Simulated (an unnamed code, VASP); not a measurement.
# HfS2 in two plane-wave programs, part 2 of 2

Wanted: the spread between two codes on one cell, functional and k mesh. Of the first pair: The structure shown is the start of the unnamed-code relaxation below; VASP solves that cell, so the two are compared at the walk's first step.

VASP 6.6.1 and the unnamed code.

So far. Step 4 (Comparison): The forces differ by 40 meV/Å r.m.s., which is 78.0 % of the r.m.s. force of 0.052 eV/Å (both taken over all components).

## 7. VASP: single point, LDA, start cell, pair 2

Level of this step: LDA; plane waves and PAW (Hf_pv, S) (VASP).

The same cell, functional (in two slightly different forms) and mesh now go to VASP, with its own data sets.

INCAR reads:

```
SYSTEM = HfS2
PREC = Accurate
ENCUT = 400
EDIFF = 1E-06
NELM = 120
ISMEAR = 0
SIGMA = 0.01
LREAL = .FALSE.
ALGO = Normal
GGA = PW92
NBANDS = 17
LASPH = .TRUE.
LORBIT = 11
LWAVE = .FALSE.
LCHARG = .FALSE.
ISIF = 2
GGA_COMPAT = .FALSE.
EFERMI = MIDGAP
KPAR = 2
```

POSCAR reads:

```
HfS2
1.0
    3.5774200000      0.0000000000      0.0000000000
   -1.7887100000      3.0981360000      0.0000000000
    0.0000000000      0.0000000000      5.7105650000
Hf S
1 2
Direct
    0.0000000000      0.0000000000      0.0000000000
    0.6666666667      0.3333333333      0.7454739592
    0.3333333333      0.6666666667      0.2545260408
```

KPOINTS reads:

```
Automatic mesh
0
Gamma
6 6 4
0 0 0
```

PAW data sets: Hf_pv and S (LDA family, release 64).

Command:

```console
$ mpirun -np 2 vasp_std
```

Numbers of over 12 decimals in the logs are rounded to 6 here.

The program printed:

```text
[banner, memory and clock lines left out]
running    2 mpi-ranks, on    1 nodes
[...]
[... a notice as in an earlier step ...]

 LDA part: xc-table for (Slater(with rela. corr.)+PW92), standard interpolation
 POSCAR, INCAR and KPOINTS ok, starting setup
[...]
entering main loop
       N       E                     dE             d eps       ncg     rms          rms(c)
DAV:   1     0.799512198283E+02    0.79951E+02   -0.96897E+03   816   0.944E+02
DAV:   2    -0.219879133766E+02   -0.10194E+03   -0.98854E+02  1087   0.224E+02
DAV:   3    -0.265272052638E+02   -0.45393E+01   -0.45214E+01  1051   0.425E+01
DAV:   4    -0.265803215362E+02   -0.53116E-01   -0.53094E-01  1149   0.531E+00
[...]
DAV:  11    -0.248477778596E+02   -0.30754E-04   -0.17561E-04  1110   0.856E-02    0.361E-01
DAV:  12    -0.248477428957E+02    0.34964E-04   -0.11866E-04   979   0.616E-02    0.226E-02
DAV:  13    -0.248477436365E+02   -0.74071E-06   -0.84475E-06  1071   0.179E-02
   1 F= -.24847744E+02 E0= -.24847744E+02  d E =0.000000E+00
```

Hardware: 2 MPI ranks of Intel Xeon Platinum 8375C at 2.90GHz (Ice Lake), shared host.

Parts of OUTCAR (step 7):

```text
  Total       -0.8154974     -0.8154971     -0.8450720      0.0000000      0.0000000      0.0000000
  in kB      -20.6435159    -20.6435079    -21.3921678      0.0000000      0.0000000      0.0000000
  external PRESSURE =     -20.8930639 kB  Pullay stress =       0.0000000 kB

 POSITION                                       TOTAL-FORCE (eV/Angst)
 -----------------------------------------------------------------------------------
      0.00000      0.00000      0.00000         0.000000      0.000000      0.000000
      1.78871      1.03271      4.25708        -0.000000      0.000000      0.265796
     -0.00000      2.06542      1.45349         0.000000      0.000000     -0.265796
 -----------------------------------------------------------------------------------
    total drift:                                0.000000     -0.000000      0.000000

  FREE ENERGIE OF THE ION-ELECTRON SYSTEM (eV)
  ---------------------------------------------------
  free  energy   TOTEN  =       -24.8477436365 eV

  energy  without entropy=      -24.8477436365  energy(sigma->0) =      -24.84774364

[... 1 part as in an earlier step ...]

[... 2 further parts left out ...]
[key lines of the parts left out:]
E-fermi :   4.2003
```

The run ends at a pressure of -2.09 GPa, with forces up to 0.27 eV/Å.

## 8. Comparison

What differs besides the data sets and the points named for the pairs above, as far as they apply: the data sets hold 38 valence electrons in the unnamed code (on its PAW soft_1 files) and 22 in VASP. Total energies have different zeros and are not compared.

Forces (eV/Å; atoms numbered as in POSCAR):

```tsv
atom	unnamed code x, y, z	VASP x, y, z
Hf1	0.000, 0.000, 0.000	0.000, 0.000, 0.000
S2	0.000, 0.000, 0.186	0.000, 0.000, 0.266
S3	0.000, 0.000, -0.186	0.000, 0.000, -0.266
```

The forces differ by 38 meV/Å r.m.s., which is 30.2 % of the r.m.s. force of 0.125 eV/Å (both taken over all components).

## 9. The unnamed code: zone-centre phonons, LDA

Second derivatives magnify differences that forces hide, and they need a tight electronic threshold. The cell compared in this pair holds 61.42 Å³, against 63.29 Å³ for the pair before.

The cell is taken from a series of runs on this material, whose earlier steps may have relaxed, scaled, displaced or heated it; both programs get it as it stands.

input.yaml reads:

```yaml
crystal:
  lattice:
    - [3.5536894545, 0.0, 0.0]
    - [-1.7768447273, 3.0775853447, 0.0]
    - [0.0, 0.0, 5.6160389057]
  atoms:
    - { symbol: Hf, position: [0.0, 0.0, 0.0] }
    - { symbol: S, position: [0.6666666667, 0.3333333333, 0.7423545296] }
    - { symbol: S, position: [0.3333333333, 0.6666666667, 0.2576454704] }
kpoints:
  mp_grid: { grid: [6, 6, 4] }
hamiltonian:
  xc: lda
  pseudopotentials: { kind: paw, paw: { folder: soft_1 }, xc_functional: pbe }
scf:
  occupations: { method: fixed }
output:
  eigenvalues: true
basis:
  ecutwfc: 260.0
phonons:
  method: dfpt
  dielectric: true
  rigid_motions: translations
```

Command:

```console
$ dft run input.yaml --threads 4 --pin off --max-ram 8192MiB --backend cpu --events-out ev --progress --plain --runs-dir out
```

The program printed:

```text
[...]
Crystal: 3 atoms, lattice volume = 61.421 Å³
Basis set: ecut = 260 eV, 591 PW (Γ), exchange–correlation on 40×40×60 points (8 copies of the dense FFT grid, shifted against one another)
Bands: 23, of which v1, the nominal top of the filled ones, is band 19 counted from 1 (18 counted from 0)
Symmetry: 12 space group operations
[...]
optical modes at Γ + LO–TO along q̂ = [1.0000, 0.0000, 0.0000]:
      ω (cm⁻¹)  modes    IR ((D/Å)²/amu)
[...]
optical modes at Γ + LO–TO along q̂ = [0.0000, 1.0000, 0.0000]:
      ω (cm⁻¹)  modes    IR ((D/Å)²/amu)
[...]
optical modes at Γ + LO–TO along q̂ = [0.0000, 0.0000, 1.0000]:
      ω (cm⁻¹)  modes    IR ((D/Å)²/amu)
        143.46      2            47.1279
        265.91      2             0.0000
        326.48      1             2.3866
        337.72      1             0.0000
[key lines of the parts left out:]
SCF converged after 11 iterations
Free energy (F): -17220.504666 eV
Fermi energy:    9.817588 eV
```

Wall time 3.1 min (4 threads of Intel Xeon at 2.50GHz (Skylake/Cascade Lake), shared host); peak memory 2.6 GiB.

## 10. VASP: zone-centre phonons, LDA

The same cell, functional (in two slightly different forms) and mesh now go to VASP, with its own data sets.

Changes to INCAR since step 7:

```diff
@@ -2,4 +2,4 @@
 PREC = Accurate
-ENCUT = 400
-EDIFF = 1E-06
+ENCUT = 500
+EDIFF = 1E-08
 NELM = 120
@@ -16,2 +16,4 @@
 ISIF = 2
+IBRION = 8
+LEPSILON = .TRUE.
 GGA_COMPAT = .FALSE.
```

POSCAR reads:

```
HfS2
1.0
    3.5536894545      0.0000000000      0.0000000000
   -1.7768447273      3.0775853447      0.0000000000
    0.0000000000      0.0000000000      5.6160389057
Hf S
1 2
Direct
    0.0000000000      0.0000000000      0.0000000000
    0.6666666667      0.3333333333      0.7423545296
    0.3333333333      0.6666666667      0.2576454704
```

KPOINTS is that of step 7.

Command:

```console
$ mpirun -np 2 vasp_std
```

The program printed:

```text
[... set-up lines as in an earlier step ...]
 entering main loop
       N       E                     dE             d eps       ncg     rms          rms(c)
DAV:   1     0.866795286506E+02    0.86680E+02   -0.10915E+04   816   0.113E+03
DAV:   2    -0.217587760536E+02   -0.10844E+03   -0.10600E+03  1077   0.237E+02
DAV:   3    -0.264835867324E+02   -0.47248E+01   -0.46790E+01  1147   0.438E+01
DAV:   4    -0.265330768745E+02   -0.49490E-01   -0.49469E-01  1084   0.515E+00
[...]
DAV:  13    -0.248547565188E+02   -0.83294E-06   -0.11001E-05  1071   0.207E-02    0.480E-03
DAV:  14    -0.248547565251E+02   -0.62660E-08   -0.20077E-07  1064   0.312E-03    0.496E-03
DAV:  15    -0.248547565185E+02    0.65809E-08   -0.31939E-08  1036   0.112E-03
   1 F= -.24854757E+02 E0= -.24854757E+02  d E =0.000000E+00
 Linear response reoptimize wavefunctions to high precision
DAV:   1    -0.248547565186E+02   -0.11823E-09   -0.57864E-09   990   0.403E-04
DAV:   2    -0.248547565187E+02   -0.65256E-10   -0.10324E-10   525   0.679E-05
 Linear response G [H, r] |phi>, progress :
  Direction:   1
[...]
RMM:  24    -0.103585840094E+00    0.40933E-10   -0.46705E-07  4864   0.354E-04    0.529E-08
 first order change of Fermi-energy  -0.27264E-04
 force on displaced ion       2 direction 1 :  -4.956  -0.001  -0.001
 Born effective charge ion    2 direction 1 :  -4.186   0.000   0.000
 Linear response progress:
  Degree of freedom:   4/  4
       N       E                     dE             d eps       ncg     rms          rms(c)
RMM:   1    -0.122997038136E+00   -0.12300E+00    0.38876E-02  1940   0.192E+00
RMM:   2    -0.123059697850E+00   -0.62660E-04   -0.26071E-03  1327   0.329E-01    0.644E-01
RMM:   3    -0.123280436235E+00   -0.22074E-03   -0.81709E-04  1364   0.105E-01    0.338E-01
RMM:   4    -0.123537831141E+00   -0.25739E-03   -0.12921E-04  1417   0.486E-02    0.845E-02
[...]
RMM:  16    -0.123532329234E+00    0.15093E-08    0.13351E-06  1291   0.465E-04    0.366E-07
RMM:  17    -0.123532328700E+00    0.53425E-09    0.14434E-06  1284   0.465E-04    0.101E-07
RMM:  18    -0.123532328533E+00    0.16653E-09    0.13535E-06  1299   0.465E-04    0.796E-08
 first order change of Fermi-energy  -0.21286E+00
 force on displaced ion       2 direction 3 :  -0.000   0.000 -10.746
 Born effective charge ion    2 direction 3 :  -0.000  -0.000  -1.154
 Born effective charges drift removed
 Linear response finished
```

Hardware: 2 MPI ranks of Intel Xeon Platinum 8375C at 2.90GHz (Ice Lake), shared host.

From OUTCAR (step 10):

```text
  Total        0.0023141      0.0023141     -0.0211723     -0.0000000      0.0000000      0.0000000
  in kB        0.0603632      0.0603632     -0.5522800     -0.0000000      0.0000000      0.0000000
  external PRESSURE =      -0.1438512 kB  Pullay stress =       0.0000000 kB

 POSITION                                       TOTAL-FORCE (eV/Angst)
 -----------------------------------------------------------------------------------
      0.00000      0.00000      0.00000         0.000000     -0.000000     -0.000000
      1.77684      1.02586      4.16909         0.000000     -0.000000      0.085417
     -0.00000      2.05172      1.44695        -0.000000      0.000000     -0.085417
 -----------------------------------------------------------------------------------
    total drift:                               -0.000000      0.000000      0.000000

 MACROSCOPIC STATIC DIELECTRIC TENSOR (including local field effects in DFT)
 ------------------------------------------------------
          15.466627    -0.000000    -0.000000
          -0.000000    15.466627     0.000000
           0.000000    -0.000000     7.289807
 ------------------------------------------------------

 MACROSCOPIC STATIC DIELECTRIC TENSOR IONIC CONTRIBUTION
 ------------------------------------------------------
          53.992259    -0.000000    -0.000000
          -0.000000    53.992259     0.000000
          -0.000000     0.000000     0.943569
 ------------------------------------------------------

[... 1 part as in an earlier step ...]

[... 1 further part left out ...]
```

## 11. Comparison

What differs besides the data sets and the points named for the pairs above, as far as they apply: VASP's response is taken on the typed mesh, the unnamed code refines its own for the field response alone; the data sets hold 38 valence electrons in the unnamed code (on its PAW soft_1 files) and 22 in VASP; the cutoff is 260 eV in the unnamed code and 500 eV in VASP. Total energies have different zeros and are not compared.

The two programs side by side:

```tsv
quantity	unnamed code	VASP	difference
ε∞ xx	12.44	15.47	-19.57 %
ε∞ yy	12.44	15.47	-19.57 %
ε∞ zz	7.14	7.29	-2.00 %
Born charge of Hf1 (mean of the diagonal) (e)	5.36	6.09	-0.73
Born charge of S2 (mean of the diagonal) (e)	-2.68	-3.05	+0.36
optical mode 1 to 2 (cm⁻¹)	143.5	141.8	+1.18 %
optical mode 3 to 4 (cm⁻¹)	265.9	263.2	+1.04 %
optical mode 5 (cm⁻¹)	308.2	307.6	+0.18 %
optical mode 6 (cm⁻¹)	337.7	335.6	+0.63 %
```

Modes are paired by rising frequency, not by their patterns, so a pair may set unlike modes beside each other; they are those without the splitting of longitudinal modes.

## 12. Results

| Item | Value |
| --- | --- |
| r.m.s. force difference (single point, LDA, start cell, pair 1) | 40 meV/Å |
| r.m.s. force difference (single point, LDA, start cell, pair 2) | 38 meV/Å |
| difference in ε∞ xx (zone-centre phonons, LDA) | -20 % |

In words: The difference in ε∞ xx is -20 % (zone-centre phonons, LDA), beyond the 5 % picked in this series as the mark of a large difference. The data sets hold unlike numbers of valence electrons (38 in the unnamed code and 22 in VASP), so part of the differences may come from the potentials. For single point, LDA, start cell, pair 1, no further run moves any of the tabulated differences by more than a quarter of its size. What causes the difference of the single point, LDA, start cell, pair 2 pair stays open here; the unnamed code's own log doubts the convergence of this run. What causes the difference of the zone-centre phonons, LDA pair stays open here; the unnamed code's own log doubts the convergence of this run. 3 further pairs of this series are not shown here. Such differences can come from data sets, numerical settings and the points named under the comparisons, not from the functional's error against experiment.

## A fault in the set-up: too coarse a k mesh for the dielectric tensor

The dielectric tensor of VASP's phonon run in step 10 comes from a 6×6×4 mesh. It converges far more slowly with the k mesh than the energy does, because the transitions with the least energy weigh most and often lie in a small part of the zone. VASP doesn't warn of that, so only denser meshes can show it.

The rerun has a denser mesh (without the modes, to save time). Changes to INCAR:

```diff
-IBRION = 8
-KPAR = 2
+KPAR = 1
```

KPOINTS:

```
Automatic mesh
0
Gamma
24 24 16
0 0 0
```

VASP rounds the bands to 24 for these ranks. The runs of the test:

| run | k mesh | ε∞ xx | ε∞ zz |
| --- | --- | --- | --- |
| first run | 6×6×4 | 15.467 | 7.290 |
| the same again | 6×6×4 | 15.466 | 7.290 |
| test | 9×9×6 | 13.071 | 7.115 |
| test | 12×12×8 | 12.454 | 7.100 |
| test | 18×18×12 | 12.262 | 7.097 |
| rerun | 24×24×16 | 12.252 | 7.097 |

The last two rows agree within 0.011 in ε∞, so these results are converged in this setting to about that. The first run was on 2 MPI ranks of Intel Xeon Platinum 8375C at 2.90GHz (Ice Lake), shared host. The new runs used another build of VASP 6.6.1, on 8 MPI ranks of AMD EPYC (Zen 3) in a virtual machine, shared host.

ε∞ xx goes from 15.467 to 12.252 (-20.8 %) and ε∞ zz goes from 7.290 to 7.097 (-2.7 %). These values supersede the first ones. Other numbers and conclusions above still rest on the first settings, and may be off too.

Beside the unnamed code, whose run is unchanged and keeps its own mesh (differences are the unnamed code less VASP):

| quantity | unnamed code | VASP, first | VASP, rerun | difference, first | difference, rerun |
| --- | --- | --- | --- | --- | --- |
| ε∞ xx | 12.439 | 15.467 | 12.252 | -3.027 | +0.187 |
| ε∞ zz | 7.144 | 7.290 | 7.097 | -0.146 | +0.047 |
| mean Born charge of the first Hf (e) | 5.364 | 6.093 | 5.329 | -0.729 | +0.035 |
| mean Born charge of the first S (e) | -2.682 | -3.046 | -2.664 | +0.365 | -0.018 |

The rerun lies closer to the unnamed code in every row, so VASP's set-up was at least part of the first difference there.

[Lines on the potential files, build, host, timing and source positions are cut from VASP's logs without a mark.]

[Logs are printed without paths, hosts, clocks, repeated set-up lines and the standing remarks that a program may print on its own settings, such as how far it seeks lower states.]

[Hosts, paths, dates, database ids (printed as entryN), source tags and the programs' standing remarks are cut or masked in the printed files.]

[VASP runs that did not converge can be left out without a line of their own.]
